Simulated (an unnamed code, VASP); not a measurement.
# Cross-check of C (Graphite) between VASP and the unnamed code, part 3 of 3

One calculation is typed for both programs; each brings its own data sets. How far apart do they land? The structure shown comes from an earlier run, which isn't shown and may have moved the atoms alone.

VASP 6.6.1 and the unnamed code.

So far: The structure; the unnamed code: elastic constants, PBEsol, pair 1; VASP: elastic constants, PBEsol, pair 1; Differences; the unnamed code: elastic constants, PBEsol, pair 2.

### Step 6. VASP: elastic constants, PBEsol, pair 2

Level of this step: PBEsol; plane waves and PAW (C) (VASP).

The same cell, functional, mesh and smearing now go to VASP, with its own data sets.

INCAR reads:

```
SYSTEM = C
PREC = Accurate
ENCUT = 600
EDIFF = 1E-08
NELM = 120
ISMEAR = 1
SIGMA = 0.25
LREAL = .FALSE.
ALGO = Normal
GGA = PS
NBANDS = 14
LORBIT = 11
LWAVE = .FALSE.
LCHARG = .FALSE.
ISIF = 3
IBRION = 6
NFREE = 2
POTIM = 0.015
NSW = 1
LASPH = .TRUE.
GGA_COMPAT = .FALSE.
KPAR = 2
```

POSCAR reads:

```
C
1.0
    2.4589373271      0.0000000000      0.0000000000
   -1.2294686636      2.1295021916      0.0000000000
    0.0000000000      0.0000000000      7.2347039144
C
4
Direct
    0.0000000000      0.0000000000      0.2500000000
    0.0000000000      0.0000000000      0.7500000000
    0.3333333333      0.6666666667      0.2500000000
    0.6666666667      0.3333333333      0.7500000000
```

KPOINTS reads:

```
Automatic mesh
0
Gamma
15 15 4
0 0 0
```

The projector-augmented-wave data sets are C (PBE family, release 64).

Command:

```
mpirun -np 2 vasp_std
```

Numbers of over 12 decimals in the logs are rounded to 6 here.

The log of the run:

```text
[banner, memory and clock lines left out]
running    2 mpi-ranks, on    1 nodes
[...]
[... a notice as in an earlier step ...]

 LDA part: xc-table for (Slater+PW92), standard interpolation
 POSCAR, INCAR and KPOINTS ok, starting setup
[...]
entering main loop
       N       E                     dE             d eps       ncg     rms          rms(c)
DAV:   1     0.469369158128E+02    0.46937E+02   -0.86435E+03  2276   0.117E+03
DAV:   2    -0.372454600179E+02   -0.84182E+02   -0.76535E+02  3202   0.217E+02
DAV:   3    -0.409784215071E+02   -0.37330E+01   -0.37034E+01  2868   0.442E+01
DAV:   4    -0.410208056423E+02   -0.42384E-01   -0.42347E-01  2896   0.546E+00
[...]
DAV:  14    -0.385865116104E+02    0.59438E-07   -0.19893E-08  2782   0.103E-03    0.512E-04
DAV:  15    -0.385865116222E+02   -0.11727E-07   -0.11911E-09  1788   0.262E-04    0.886E-05
DAV:  16    -0.385865116255E+02   -0.33533E-08   -0.17767E-10  1548   0.117E-04
   1 F= -.38586512E+02 E0= -.38586109E+02  d E =-.120733E-02
[... from here on, the cycles between the ionic steps are left out ...]
   2 F= -.38562593E+02 E0= -.38562270E+02  d E =-.968025E-03
   3 F= -.38557414E+02 E0= -.38557111E+02  d E =-.909740E-03
  13 F= -.38586491E+02 E0= -.38586097E+02  d E =-.118343E-02
  14 F= -.38580488E+02 E0= -.38580126E+02  d E =-.108591E-02
  15 F= -.38580488E+02 E0= -.38580126E+02  d E =-.108591E-02
  16 F= -.38584628E+02 E0= -.38584227E+02  d E =-.120476E-02
  17 F= -.38584628E+02 E0= -.38584227E+02  d E =-.120477E-02
  18 F= -.38580489E+02 E0= -.38580128E+02  d E =-.108465E-02
  19 F= -.38580489E+02 E0= -.38580128E+02  d E =-.108467E-02
  20 F= -.38584619E+02 E0= -.38584217E+02  d E =-.120728E-02
  21 F= -.38584619E+02 E0= -.38584217E+02  d E =-.120728E-02
 Finite differences progress:
  Degree of freedom:  10/ 10
  Displacement:        2/  2
  Total:              20/ 20
```

From OUTCAR (step 6):

```text
  Total        0.1181604      0.1181604     -0.0703441     -0.0000000     -0.0000000     -0.0000000
  in kB        4.9973104      4.9973104     -2.9750340     -0.0000000     -0.0000000     -0.0000000
  external PRESSURE =       2.3398622 kB  Pullay stress =       0.0000000 kB

 POSITION                                       TOTAL-FORCE (eV/Angst)
 -----------------------------------------------------------------------------------
      0.00000      0.00000      1.80868        -0.000000      0.000000     -0.250729
      0.00000      0.00000      5.42603        -0.000000      0.000000     -0.001161
     -0.00000      1.41967      1.79368         0.000000     -0.000000      0.252308
      1.22947      0.70983      5.42603         0.000000     -0.000000     -0.000417
 -----------------------------------------------------------------------------------
    total drift:                               -0.000000     -0.000000     -0.000106

  FREE ENERGIE OF THE ION-ELECTRON SYSTEM (eV)
  ---------------------------------------------------
  free  energy   TOTEN  =       -38.5846193799 eV

  energy  without entropy=      -38.5834121047  energy(sigma->0) =      -38.58421695

[... 2 further parts left out ...]
```

Levels, forces or a CONTCAR printed for this step are those of its last displaced cell, not of the structure at rest.

### Step 7. Differences

Compared:

```csv
quantity,unnamed code,VASP,difference
C11 (GPa),976.8,976.0,+0.08 %
C22 (GPa),976.8,976.0,+0.08 %
C33 (GPa),8.8,7.7,+15.42 %
C12 (GPa),194.1,192.6,+0.76 %
C13 (GPa),-0.9,-2.2,-58.01 %
C23 (GPa),-0.9,-2.2,-58.01 %
C44 (GPa),1.1,0.4,+146.76 %
C55 (GPa),1.1,0.4,+146.76 %
C66 (GPa),391.4,391.7,-0.08 %
```

### Step 8. The unnamed code: elastic constants, PBEsol, pair 3

Elastic constants are differences of stresses under small strains, so they test the stress and the mesh.

The structure shown comes from an earlier run, which isn't shown and may have moved the atoms alone.

input.yaml reads:

```yaml
crystal:
  lattice:
    - [2.458938583, 0.0, 0.0]
    - [-1.2294692915, 2.1295032792, 0.0]
    - [0.0, 0.0, 7.2407537074]
  atoms:
    - { symbol: C, position: [0.0, 0.0, 0.25] }
    - { symbol: C, position: [0.0, 0.0, 0.75] }
    - { symbol: C, position: [0.3333333333, 0.6666666667, 0.25] }
    - { symbol: C, position: [0.6666666667, 0.3333333333, 0.75] }
kpoints:
  mp_grid: { grid: [15, 15, 4] }
hamiltonian:
  xc: pbesol
scf:
  occupations: { method: gaussian, width: 0.05 }
output:
  forces: true
  stress: true
  eigenvalues: true
elastic:
  mode: relaxed_ion
  stencil: two_point
  amplitude: 0.002
```

Command:

```
dft run input.yaml --threads 4 --pin off --max-ram 16384MiB --backend cpu --events-out ev --progress --plain --runs-dir out
```

The log of the run:

```text
[...]
Crystal: 4 atoms, lattice volume = 37.915 Å³
Basis set: ecut = 420 eV, 727 PW (Γ), exchange–correlation on 36×36×100 points (8 copies of the dense FFT grid, shifted against one another)
Bands: 12, of which v1, the nominal top of the filled ones, is band 8 counted from 1 (7 counted from 0)
Symmetry: 24 space group operations
[...]
k-points: 81 of 900
[...]
2.000e-3      -0.0010        -986.7602750       5   18332    758   relax 0 steps, max|allowed force component| 6.38e-16 eV/Å
[...]
δ    σ_23 (GPa)             F (eV)   n_scf  n_hpsi   n_pw
    -2.000e-3       0.0017        -986.7602886       9   67481    754   relax 1 steps, max|allowed force component| 4.39e-6 eV/Å
     2.000e-3      -0.0017        -986.7602886       9   67394    754   relax 1 steps, max|allowed force component| 4.37e-6 eV/Å
[key lines of the parts left out:]
SCF converged after 8 iterations
Free energy (F): -986.760296 eV
Fermi energy:    6.141483 eV
P = ⅓ Tr σ = 0.0037 GPa (0.037 kbar)
```

Run time: 26 s. Hardware: 4 threads of Arm Neoverse V1, shared host; peak memory 0.41 GiB.

### Step 9. VASP: elastic constants, PBEsol, pair 3

The same cell, functional, mesh and smearing now go to VASP, with its own data sets.

INCAR, as its differences from that of step 6:

```diff
@@ -5,4 +5,4 @@
 NELM = 120
-ISMEAR = 1
-SIGMA = 0.25
+ISMEAR = 0
+SIGMA = 0.05
 LREAL = .FALSE.
```

POSCAR reads:

```
C
1.0
    2.4589385830      0.0000000000      0.0000000000
   -1.2294692915      2.1295032792      0.0000000000
    0.0000000000      0.0000000000      7.2407537074
C
4
Direct
    0.0000000000      0.0000000000      0.2500000000
    0.0000000000      0.0000000000      0.7500000000
    0.3333333333      0.6666666667      0.2500000000
    0.6666666667      0.3333333333      0.7500000000
```

KPOINTS is that of step 6.

Command:

```
mpirun -np 2 vasp_std
```

The log of the run:

```text
[... set-up lines as in an earlier step ...]
 entering main loop
       N       E                     dE             d eps       ncg     rms          rms(c)
DAV:   1     0.478617761061E+02    0.47862E+02   -0.86143E+03  2268   0.117E+03
DAV:   2    -0.369019811013E+02   -0.84764E+02   -0.76451E+02  3154   0.216E+02
DAV:   3    -0.409736181348E+02   -0.40716E+01   -0.40289E+01  2940   0.460E+01
DAV:   4    -0.410205302906E+02   -0.46912E-01   -0.46881E-01  2842   0.574E+00
[...]
DAV:  14    -0.385856834788E+02    0.42049E-07   -0.16036E-08  2674   0.914E-04    0.450E-04
DAV:  15    -0.385856834904E+02   -0.11574E-07   -0.84081E-10  1746   0.230E-04    0.111E-04
DAV:  16    -0.385856834939E+02   -0.35120E-08   -0.16315E-10  1536   0.113E-04
   1 F= -.38585683E+02 E0= -.38585373E+02  d E =-.621769E-03
[... from here on, the cycles between the ionic steps are left out ...]
   2 F= -.38562116E+02 E0= -.38561950E+02  d E =-.331264E-03
   3 F= -.38557028E+02 E0= -.38556908E+02  d E =-.238811E-03
  13 F= -.38585714E+02 E0= -.38585436E+02  d E =-.555577E-03
  14 F= -.38579823E+02 E0= -.38579572E+02  d E =-.500732E-03
  15 F= -.38579823E+02 E0= -.38579572E+02  d E =-.500733E-03
  16 F= -.38583806E+02 E0= -.38583499E+02  d E =-.613294E-03
  17 F= -.38583806E+02 E0= -.38583499E+02  d E =-.613295E-03
  18 F= -.38579826E+02 E0= -.38579577E+02  d E =-.497773E-03
  19 F= -.38579826E+02 E0= -.38579577E+02  d E =-.497775E-03
  20 F= -.38583791E+02 E0= -.38583481E+02  d E =-.621629E-03
  21 F= -.38583791E+02 E0= -.38583481E+02  d E =-.621629E-03
 Finite differences progress:
  Degree of freedom:  10/ 10
  Displacement:        2/  2
  Total:              20/ 20
```

From OUTCAR (step 9):

```text
  Total        0.1180119      0.1180119     -0.0705475      0.0000000      0.0000000      0.0000000
  in kB        4.9868521      4.9868521     -2.9811388      0.0000000      0.0000000      0.0000000
  external PRESSURE =       2.3308551 kB  Pullay stress =       0.0000000 kB

 POSITION                                       TOTAL-FORCE (eV/Angst)
 -----------------------------------------------------------------------------------
      0.00000      0.00000      1.81019        -0.000000      0.000000     -0.250664
      0.00000      0.00000      5.43057         0.000000     -0.000000     -0.001239
     -0.00000      1.41967      1.79519         0.000000     -0.000000      0.252296
      1.22947      0.70983      5.43057        -0.000000     -0.000000     -0.000392
 -----------------------------------------------------------------------------------
    total drift:                               -0.000000     -0.000000     -0.000062

  FREE ENERGIE OF THE ION-ELECTRON SYSTEM (eV)
  ---------------------------------------------------
  free  energy   TOTEN  =       -38.5837913372 eV

  energy  without entropy=      -38.5831697080  energy(sigma->0) =      -38.58348052

[... 1 part as in an earlier step ...]

[... 1 further part left out ...]
```

Levels, forces or a CONTCAR printed for this step are those of its last displaced cell, not of the structure at rest.

### Step 10. Comparison

Compared:

```csv
quantity,unnamed code,VASP,difference
C11 (GPa),955.4,963.8,-0.87 %
C22 (GPa),955.4,963.8,-0.87 %
C33 (GPa),8.7,7.5,+16.84 %
C12 (GPa),214.1,203.8,+5.03 %
C13 (GPa),-0.5,-2.1,-75.82 %
C23 (GPa),-0.5,-2.1,-75.82 %
C44 (GPa),-0.8,-1.4,-39.33 %
C55 (GPa),-0.8,-1.4,-39.33 %
C66 (GPa),370.7,380.0,-2.45 %
```

### Step 11. Outcome

* difference in C44 (elastic constants, PBEsol, pair 1): 64 %
* difference in C44 (elastic constants, PBEsol, pair 2): 147 %
* difference in C13 (elastic constants, PBEsol, pair 3): -76 %

What this shows: The difference in C44 is 147 % (elastic constants, PBEsol, pair 2), beyond the 5 % picked in this series as the mark of a large difference. How closely two codes agree says nothing of how well the functional describes the real material.

### A fault in the set-up: too coarse a k mesh for elastic constants

The elastic constants of VASP's elastic run in step 9 come from a 15×15×4 mesh. They are small differences of stresses, which magnify any error of sampling. Where there is no gap, a strain also moves states across the Fermi level, and with few k points each crossing weighs heavily, so the shear constants above all can be far off. VASP doesn't warn of that. The tensor has a negative eigenvalue, which would make the crystal mechanically unstable.

Below, "first run" is VASP's elastic run in step 9. The reruns have denser meshes.

The rerun's KPOINTS:

```
Automatic mesh
0
Gamma
30 30 12
0 0 0
```

The runs side by side:

| run | k mesh | C11 (GPa) | C12 (GPa) | C13 (GPa) | C44 (GPa) |
| --- | --- | --- | --- | --- | --- |
| first run | 15×15×4 | 963.8 | 203.8 | -2.1 | -1.4 |
| the same again | 15×15×4 | 963.8 | 203.8 | -2.1 | -1.4 |
| test | 18×18×6 | 972.1 | 195.4 | -2.1 | -0.4 |
| test | 24×24×6 | 978.5 | 189.1 | -2.1 | 0.3 |
| rerun | 30×30×12 | 981.0 | 186.5 | -2.1 | 0.7 |

The last three rows agree within 9.0 GPa, so the tabulated values have converged to about that. The first run was on 2 MPI ranks of Intel Xeon Platinum 8259CL at 2.50GHz (Skylake/Cascade Lake), shared host. The later ones used another build of VASP 6.6.1, on AMD EPYC (Zen 3, Zen 4 and Zen 5) in virtual machines on shared hosts, so their times compare only roughly.

C12 goes from 203.8 to 186.5 GPa (-8.5 %) and C44 goes from -1.4 to 0.7 GPa. The rerun's tensor is that of a stable crystal, so the instability came from the set-up. The first constants are no properties of C. The unnamed code's run of that pair had the same setting and wasn't repeated, so the pair only shows how the two programs differ on such a set-up. The constants that this study has on 4×4×4 are from a coarser mesh than the series needed too, and shouldn't be taken as converged.

[Lines on the potential files, build, host, timing and source positions are cut from VASP's logs without a mark.]

[Logs are printed without paths, hosts, clocks, repeated set-up lines and the standing remarks that a program may print on its own settings, such as how far it seeks lower states.]

[Hosts, paths, dates, database ids (printed as entryN), source tags and the programs' standing remarks are cut or masked in the printed files.]

[VASP runs that did not converge can be left out without a line of their own.]
